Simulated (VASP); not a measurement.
Crystal: CaScBe2.

```
Ca Sc Be
1.0
     3.11854    0.00000    0.00000
    -1.55927    2.70073    0.00000
     0.00000    0.00000   13.95709
Ca Sc Be
2 2 4
Direct
  0.33333 0.66667 0.75000
  0.66667 0.33333 0.25000
  0.00000 0.00000 0.50000
  0.00000 0.00000 0.00000
  0.33333 0.66667 0.41400
  0.66667 0.33333 0.91400
  0.66667 0.33333 0.58600
  0.33333 0.66667 0.08600
```

* Program: VASP 6.6.1
* Task: relaxation of cell and atoms
* Functional: PBE
* Potentials or basis: VASP PAW PBE potentials, release 64 (Ca_sv, Sc_sv, Be)
* Cutoff: 600 eV
* k mesh: 6 × 6 × 2
* Occupations: gaussian, width 0.1 eV
* Spin: no spin polarisation

At the start: pressure 37.1 GPa; volume 14.69 Å³/atom.

Q: How do energy, volume and symmetry change on relaxing?

A: Over 15 steps the energy falls by 932.5 meV/atom and the volume is 21.11 Å³/atom (+43.7 %); space group P6_3/mmc (No. 194, to 0.1 Å) before and after.

Step by step:
| step | energy change (eV) | largest force (eV/Å) | pressure (GPa) | volume (Å³) |
| --- | --- | --- | --- | --- |
| 1 | 0.0000 | 3.9459 | 37.12 | 117.55 |
| 2 | -7.0232 | 0.7019 | -2.31 | 185.15 |
| 3 | -7.0353 | 0.8224 | -1.26 | 180.35 |
| 4 | -7.0358 | 0.7850 | -1.59 | 181.79 |
| 5 | -7.1992 | 0.6172 | -1.01 | 177.80 |
| 6 | -7.3529 | 0.1458 | 1.09 | 167.78 |
| 7 | -7.3553 | 0.1981 | 0.82 | 168.80 |
| 8 | -7.3838 | 0.0903 | -0.04 | 171.60 |
| 9 | -7.3890 | 0.0221 | -0.58 | 173.43 |
| 10 | -7.4155 | 0.0169 | -0.45 | 172.32 |
| 11 | -7.4474 | 0.1419 | -0.12 | 169.46 |
| 12 | -7.4580 | 0.0532 | 0.13 | 168.48 |
| 13 | -7.4593 | 0.0096 | 0.25 | 168.01 |
| 14 | -7.4591 | 0.0056 | -0.28 | 169.94 |
| 15 | -7.4602 | 0.0022 | 0.00 | 168.92 |

Final structure:
```
Ca Sc Be
1.0
     3.53848    0.00000    0.00000
    -1.76924    3.06441    0.00000
     0.00000    0.00000   15.57818
Ca Sc Be
2 2 4
Direct
  0.33333 0.66667 0.75000
  0.66667 0.33333 0.25000
  0.00000 0.00000 0.50000
  0.00000 0.00000 0.00000
  0.33333 0.66667 0.38602
  0.66667 0.33333 0.88602
  0.66667 0.33333 0.61398
  0.33333 0.66667 0.11398
```

Caveat: the k points lie up to 0.34 Å⁻¹ apart in the final cell, too coarse for converged energies and pressures of a metal; the volume moved by over 15 % at a fixed basis, so the end points are rough; the highest band isn't always empty, so the run may have too few bands.

A run of the PBE cell relaxation behind this (8 atoms in its input) took 15 min of wall time on one MPI rank of AMD EPYC 7R13 (Zen 3). The command was `mpirun -np 1 vasp_std > vasp.out`. The host was shared with other jobs.

A closer look at the VASP input:

The output of the VASP run above holds a warning:

```
Your highest band is occupied at some k-points! Unless you are
performing a calculation for an insulator or semiconductor, without
unoccupied bands, you have included TOO FEW BANDS!! Please increase
the parameter NBANDS in file INCAR to ensure that the highest band
is unoccupied at all k-points. It is always recommended to include
a few unoccupied bands to accelerate the convergence of
molecular-dynamics runs (even for insulators or semiconductors),
since the presence of unoccupied bands improves wavefunction
prediction and helps to suppress 'band-crossings'.
```

With 30 bands the highest one wasn't always empty. A run without an empty band can't tell whether further states should be occupied, and if they should, its results are off.

The run was repeated with this line in the INCAR, and nothing else changed:

```
NBANDS = 42
```

The warning no longer appears.

|  | first run | second run |
| --- | --- | --- |
| relaxed volume per atom (Å³) | 21.11 | 21.11 |
| relaxed length of the first cell vector (Å) | 3.538 | 3.538 |
| relaxed length of the third cell vector (Å) | 15.578 | 15.584 |

Here the values hardly move, which could only be known by checking.

Both runs used VASP 6.6.1, the later one in a build with local bug fixes. The second took 12 min on one core of an Intel Xeon 6975P-C, on a shared host.
